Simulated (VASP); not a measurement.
# Mg (P6_3/mmc) in VASP: relaxation of cell and atoms with LDA

Aim: the relaxation of cell and atoms of Mg with LDA.

Program: VASP 6.6.1. These are calculated values, not measurements. Logs are shortened: lines on timing, memory, paths and dates and some standing lists are left out, and cuts for length are marked.

### 1 The cell of the first run

The structure is hexagonal, space group P6_3/mmc (No. 194). The conventional cell has a = 3.209 Å, b = 3.209 Å, c = 5.210 Å, α = 90.00°, β = 90.00°, γ = 120.00°. Mg (site symmetry -6m2) has 12 Mg at 3.20 to 3.21 Å within 4.2 Å.

### 2 Relaxation of cell and atoms, LDA

File INCAR:

```
SYSTEM = Mg
PREC = Accurate ; ENCUT = 600
EDIFF = 1E-7 ; ISMEAR = 0
SIGMA = 0.1 ; LREAL = .FALSE.
LASPH = .TRUE. ; NELM = 120
ALGO = Normal ; ISIF = 3
LWAVE = .FALSE. ; LCHARG = .FALSE.
GGA = CA ; IBRION = 2
NSW = 100 ; EDIFFG = -0.005
GGA_COMPAT = .FALSE. ; NELMIN = 4
```

File KPOINTS:

```
Automatic mesh
0
G
  15 15 8
  0 0 0
```

File POSCAR:

```
Mg
1.0
    3.2093000000      0.0000000000      0.0000000000
   -1.6046500000      2.7793353284      0.0000000000
    0.0000000000      0.0000000000      5.2103000000
Mg
2
Direct
    0.3333333333      0.6666666667      0.2500000000
    0.6666666667      0.3333333333      0.7500000000
```

Potentials or basis: VASP PAW LDA potentials, release 64 (Mg_sv).

Started as:

```sh
cat potpaw_LDA.64/Mg_sv/POTCAR > POTCAR
mpirun -np 1 vasp_std > vasp.out
```

OUTCAR:

```text
SYSTEM = Mg
   PREC = Accurate
   ENCUT = 600
   EDIFF = 1E-7
   ISMEAR = 0
   LREAL = .FALSE.
   LASPH = .TRUE.
   NELM = 120
   ISIF = 3
   GGA = CA
   IBRION = 2
   NSW = 100
   EDIFFG = -0.005
   NELMIN = 4

 ion  position               nearest neighbor table
   1  0.333  0.667  0.250-
   2  0.667  0.333  0.750-

  LATTYP: Found a hexagonal cell.
 ALAT       =     3.2093000000
 C/A-ratio  =     1.6235004518

  Lattice vectors:

 A1 = (   3.2093000000,   0.0000000000,   0.0000000000)
 A2 = (  -1.6046500000,   2.7793353284,   0.0000000000)
 A3 = (   0.0000000000,   0.0000000000,   5.2103000000)

Analysis of symmetry for initial positions (statically):
=====================================================================
 Subroutine PRICEL returns:
 Original cell was already a primitive cell.

 Routine SETGRP: Setting up the symmetry group for a
 hexagonal supercell.

 Subroutine GETGRP returns: Found 24 space group operations
 (whereof 12 operations were pure point group operations)
 out of a pool of 24 trial point group operations.

The static configuration has the point symmetry D_3d.
 The point group associated with its full space group is D_6h.

Analysis of symmetry for dynamics (positions and initial velocities):
=====================================================================
 Subroutine PRICEL returns:
 Original cell was already a primitive cell.

 Routine SETGRP: Setting up the symmetry group for a
 hexagonal supercell.

 Subroutine GETGRP returns: Found 24 space group operations
 (whereof 12 operations were pure point group operations)
 out of a pool of 24 trial point group operations.

The dynamic configuration has the point symmetry D_3d.
 The point group associated with its full space group is D_6h.

 Subroutine INISYM returns: Found 24 space group operations
 (whereof 12 operations are pure point group operations),
 and found     1 'primitive' translations

----------------------------------------------------------------------------------------

                                     Primitive cell

  volume of cell :      46.4744

  direct lattice vectors                    reciprocal lattice vectors
     3.209300000  0.000000000  0.000000000     0.311594429  0.179899127  0.000000000
    -1.604650000  2.779335328  0.000000000     0.000000000  0.359798255  0.000000000
     0.000000000  0.000000000  5.210300000     0.000000000  0.000000000  0.191927528

  length of vectors
     3.209300000  3.209300000  5.210300000     0.359798255  0.359798255  0.191927528

  position of ions in fractional coordinates (direct lattice)
     0.333333333  0.666666667  0.250000000
     0.666666667  0.333333333  0.750000000

  ion indices of the primitive-cell ions
   primitive index   ion index
                 1           1
                 2           2

----------------------------------------------------------------------------------------

 KPOINTS: Automatic mesh

Automatic generation of k-mesh.
 Grid dimensions read from file:
 generate k-points for:   15   15    8

 Generating k-lattice:

  Cartesian coordinates                     Fractional coordinates (reciprocal lattice)
     0.020772962  0.011993275  0.000000000     0.066666667 -0.000000000  0.000000000
     0.000000000  0.023986550  0.000000000     0.000000000  0.066666667  0.000000000
     0.000000000  0.000000000  0.023990941     0.000000000  0.000000000  0.125000000

  Length of vectors
     0.023986550  0.023986550  0.023990941

  Shift w.r.t. Gamma in fractional coordinates (k-lattice)
     0.000000000  0.000000000  0.000000000

 Subroutine IBZKPT returns following result:
 ===========================================

 Found    135 irreducible k-points:

 Following reciprocal coordinates:
            Coordinates               Weight
  0.000000  0.000000  0.000000      1.000000
  0.066667  0.000000  0.000000      6.000000
  0.133333  0.000000  0.000000      6.000000
  0.200000  0.000000  0.000000      6.000000
  0.266667  0.000000  0.000000      6.000000
  0.333333  0.000000  0.000000      6.000000
[... 16 lines left out ...]
  0.333333  0.200000  0.000000     12.000000
  0.400000  0.200000  0.000000      6.000000
 [... further k-points ...]
   k-points           NKPTS =    135   k-points in BZ     NKDIM =    135   number of bands    NBANDS=     14
   number of dos      NEDOS =    301   number of ions     NIONS =      2
   total plane-waves  NPLWV =  32928
   dimension x,y,z NGX =    28 NGY =   28 NGZ =   42
   dimension x,y,z NGXF=    56 NGYF=   56 NGZF=   84
   ions per type =               2
   NGX,Y,Z   is equivalent  to a cutoff of  14.50, 14.50, 13.40 a.u.
   NGXF,Y,Z  is equivalent  to a cutoff of  29.01, 29.01, 26.80 a.u.
 SYSTEM =  Mg
   PREC   = accura    normal or accurate (medium, high low for compatibility)
   ISTART =      0    job   : 0-new  1-cont  2-samecut
   ICHARG =      2    charge: 1-file 2-atom 10-const
   ISPIN  =      1    spin polarized calculation?
   LNONCOLLINEAR =      F non collinear calculations
   LSORBIT =      F    spin-orbit coupling
   LASPH  =      T    aspherical Exc in radial PAW
   ENCUT  =  600.0 eV  44.10 Ry    6.64 a.u.   6.41  6.41 10.41*2*pi/ulx,y,z
   NELM   =    120;   NELMIN=  4; NELMDL= -5     # of ELM steps
   EDIFF  = 0.1E-06   stopping-criterion for ELM
   LREAL  =      F    real-space projection
   EDIFFG = -.5E-02   stopping-criterion for IOM
   NSW    =    100    number of steps for IOM
   IBRION =      2    ionic relax: 0-MD 1-quasi-New 2-CG
   NFREE  =      1    steps in history (QN), initial steepest desc. (CG)
   ISIF   =      3    stress and relaxation
   ISYM   =      2    0-nonsym 1-usesym 2-fastsym
   POTIM  = 0.5000    time-step for ionic-motion
   TEBEG  =    0.0;   TEEND  =   0.0 temperature during run
   PSTRESS=    0.0 pullay stress
   NELECT =      20.0000    total number of electrons
   NUPDOWN=      -1.0000    fix difference up-down
   EMIN   =  10.00;   EMAX   =-10.00  energy-range for DOS
   EFERMI =   0.00;   METHOD = LEGACY
   ISMEAR =     0;   SIGMA  =   0.10  broadening in eV -4-tet -1-fermi 0-gaus
   EFERMI_NEDOS =   21; number of points for ismear=-14 and -15
   IALGO  =     38    algorithm
   IMIX   =      4    mixing-type and parameters
     AMIX     =   0.40;   BMIX     =  1.00
     AMIX_MAG =   1.60;   BMIX_MAG =  1.00
  volume/ion in A,a.u.               =      23.24       156.81
  Fermi-wavevector in a.u.,A,eV,Ry     =   1.235986  2.335675 20.785090  1.527661
  Thomas-Fermi vector in A             =   2.370613
   LORBIT       =      0    0 simple, 1 ext, 2 COOP (PROOUT), +10 PAW based schemes
   GGA     = CA    functional components
   LHFCALC =     F    Hartree Fock is set to
   AEXX    =    0.0000 exact exchange contribution
   IVDW    =     0    specifies the selected vdW correction
   LEPSILON=     F    determine dielectric tensor
   LRPA    =     F    only Hartree local field effects (RPA)
 conjugate gradient relaxation of ions
 non-spin polarized calculation
 Gauss-broadening in eV      SIGMA  =   0.10
  energy-cutoff  :      600.00
  volume of cell :       46.47
 maximum number of plane-waves:      1572
 NGX is ok and might be reduce to    28
   NGX = 13   NGY = 13   NGZ = 21

--------------------------------------- Ionic step        1  -------------------------------------------

 number of electron      19.9999995 magnetization

 Free energy of the ion-electron system (eV)
  ---------------------------------------------------
  ext. energy  EPLUGINS =         0.00000000
  ---------------------------------------------------
  free energy    TOTEN  =        -3.54290236 eV

  energy without entropy =       -3.53772586  energy(sigma->0) =       -3.54031411

------------------------ aborting loop because EDIFF is reached ----------------------------------------

  FORCE on cell =-STRESS in cart. coord.  units (eV):
  Direction    XX          YY          ZZ          XY          YZ          ZX
  --------------------------------------------------------------------------------------
  -------------------------------------------------------------------------------------
  Total       -0.7471753     -0.7471753     -0.9537673      0.0000000     -0.0000000      0.0000000
  in kB      -25.7584132    -25.7584132    -32.8805446      0.0000000     -0.0000000      0.0000000
  external PRESSURE =     -28.1324570 kB  Pullay stress =       0.0000000 kB
[... 237 lines left out ...]
  energy  without entropy=       -3.5753242651  energy(sigma->0) =       -3.57763389

--------------------------------------- Ionic step        8  -------------------------------------------

 number of electron      20.0000013 magnetization

 Free energy of the ion-electron system (eV)
  ---------------------------------------------------
  ext. energy  EPLUGINS =         0.00000000
  ---------------------------------------------------
  free energy    TOTEN  =        -3.57995366 eV

  energy without entropy =       -3.57534229  energy(sigma->0) =       -3.57764798

 E-fermi :   2.5997     XC(G=0):  -9.2164

 val. band max:        2.5801775178   @ k =   0.2000   0.0667   0.0000
 cond. band min:       2.6055588825   @ k =   0.3333   0.1333   0.0000
 fundamental gap:      0.0253813647
 Fermi energy:         2.5997282972

 k-point     1 :       0.0000    0.0000    0.0000
  band No.  band energies     occupation
      1     -72.5079      2.00000
      2     -72.5029      2.00000
      3     -40.0282      2.00000
      4     -39.9891      2.00000
      5     -39.9891      2.00000
      6     -39.9822      2.00000
      7     -39.9819      2.00000
      8     -39.9819      2.00000
      9      -4.6273      2.00000
     10       0.9140      2.00000
     11       1.4790      2.00000
     12      13.7565      0.00000
     13      13.7565      0.00000
     14      13.9189      0.00000
[... 375 lines left out ...]
 k-point    24 :       0.4000    0.2000    0.0000
  band No.  band energies     occupation
      1     -72.5030      2.00000
      2     -72.5020      2.00000
      3     -40.0166      2.00000
      4     -40.0095      2.00000
      5     -40.0058      2.00000
      6     -40.0039      2.00000
      7     -39.9965      2.00000
      8     -39.9945      2.00000
      9       0.8908      2.00000
     10       0.9282      2.00000
     11       4.5129      0.00000
     12       5.9218      0.00000
     13       6.2855      0.00000
     14       6.6464      0.00000

 [... further k-points ...]

------------------------ aborting loop because EDIFF is reached ----------------------------------------

  FORCE on cell =-STRESS in cart. coord.  units (eV):
  Direction    XX          YY          ZZ          XY          YZ          ZX
  --------------------------------------------------------------------------------------
  -------------------------------------------------------------------------------------
  Total        0.0012577      0.0012577      0.0012697      0.0000000     -0.0000000     -0.0000000
  in kB        0.0472281      0.0472281      0.0476800      0.0000000     -0.0000000     -0.0000000
  external PRESSURE =       0.0473788 kB  Pullay stress =       0.0000000 kB
[... 17 lines left out ...]
  FREE ENERGIE OF THE ION-ELECTRON SYSTEM (eV)
  ---------------------------------------------------
  free  energy   TOTEN  =        -3.5799536625 eV

  energy  without entropy=       -3.5753422912  energy(sigma->0) =       -3.57764798

 reached required accuracy - stopping structural energy minimisation
```

Wall time 3.7 min (1 thread of AMD EPYC 9R45 (Zen 5), shared host); peak memory 0.19 GiB.

Results:

* Free energy: -3.5800 eV
* Relaxed volume: 21.33 Å³/atom
* Relaxed cell: a = 3.134 Å, b = 3.134 Å, c = 5.015 Å, α = 90.00°, β = 90.00°, γ = 120.00°
* Space group after relaxing (to 0.1 Å): P6_3/mmc (No. 194)
* Energy gained by relaxing: 18.5 meV/atom
* Ionic steps: 8
* Pressure after relaxing: 0.0 GPa
* Band gap on the k mesh: zero (bands 10 and 11 overlap by 2.03 eV)

Step by step:
```csv
step,energy change (eV),largest force (eV/Å),pressure (GPa),volume (Å³)
1,0.0000,0.0000,-2.81,46.47
2,-0.0331,0.0000,-0.96,43.78
3,-0.0368,0.0000,-0.03,42.69
4,-0.0368,0.0000,0.05,42.61
5,-0.0370,0.0000,0.07,42.62
6,-0.0370,0.0000,0.08,42.63
7,-0.0370,0.0000,-0.07,42.72
8,-0.0371,0.0000,0.00,42.67
```

Final structure:
```xyz
2
Lattice="3.1343 0.0000 0.0000 -1.5671 2.7144 0.0000 0.0000 0.0000 5.0150" Properties=species:S:1:pos:R:3 pbc="T T T"
Mg    0.0000    1.8096    1.2538
Mg    1.5671    0.9048    3.7613
```

Caveat: the cutoff is under 1.25 times the usual one of these potentials, so pressure, stress and relaxed cells hold a basis-set (Pulay) error. Zero-point motion and thermal expansion aren't in these numbers.

The gap in the log of VASP goes by the Fermi energy; the results here count the filled bands.

Checking the settings:

There is a fault in the input of the VASP run above. ENCUT = 600 eV leaves little margin over the default cutoff (ENMAX) of the Mg_sv potential. An incomplete basis shows most in the stress, where it acts as a false pressure (Pulay stress), and so also in a relaxed cell. The usual choice for stresses is about 1.3 times the largest ENMAX.

The run was repeated with this line in the INCAR, and nothing else changed:

```
ENCUT = 650
```

|  | first run | second run |
| --- | --- | --- |
| relaxed volume per atom (Å³) | 21.33 | 21.23 |
| relaxed length of the first cell vector (Å) | 3.134 | 3.128 |
| relaxed length of the third cell vector (Å) | 5.015 | 5.009 |

With the change the relaxed volume per atom shrinks by 0.10 Å³ (0.5 %). As far as this setting goes, the second run's values are the better ones. But the second run ends far from its input cell, whose plane waves it kept, so it should be relaxed again from there. The other settings and the input cell are as before, and weren't tested.

Both runs used VASP 6.6.1, the later one in a build with local bug fixes that don't change this comparison. The second took 164 s on one core of an Intel Xeon 6975P-C, on a shared host.
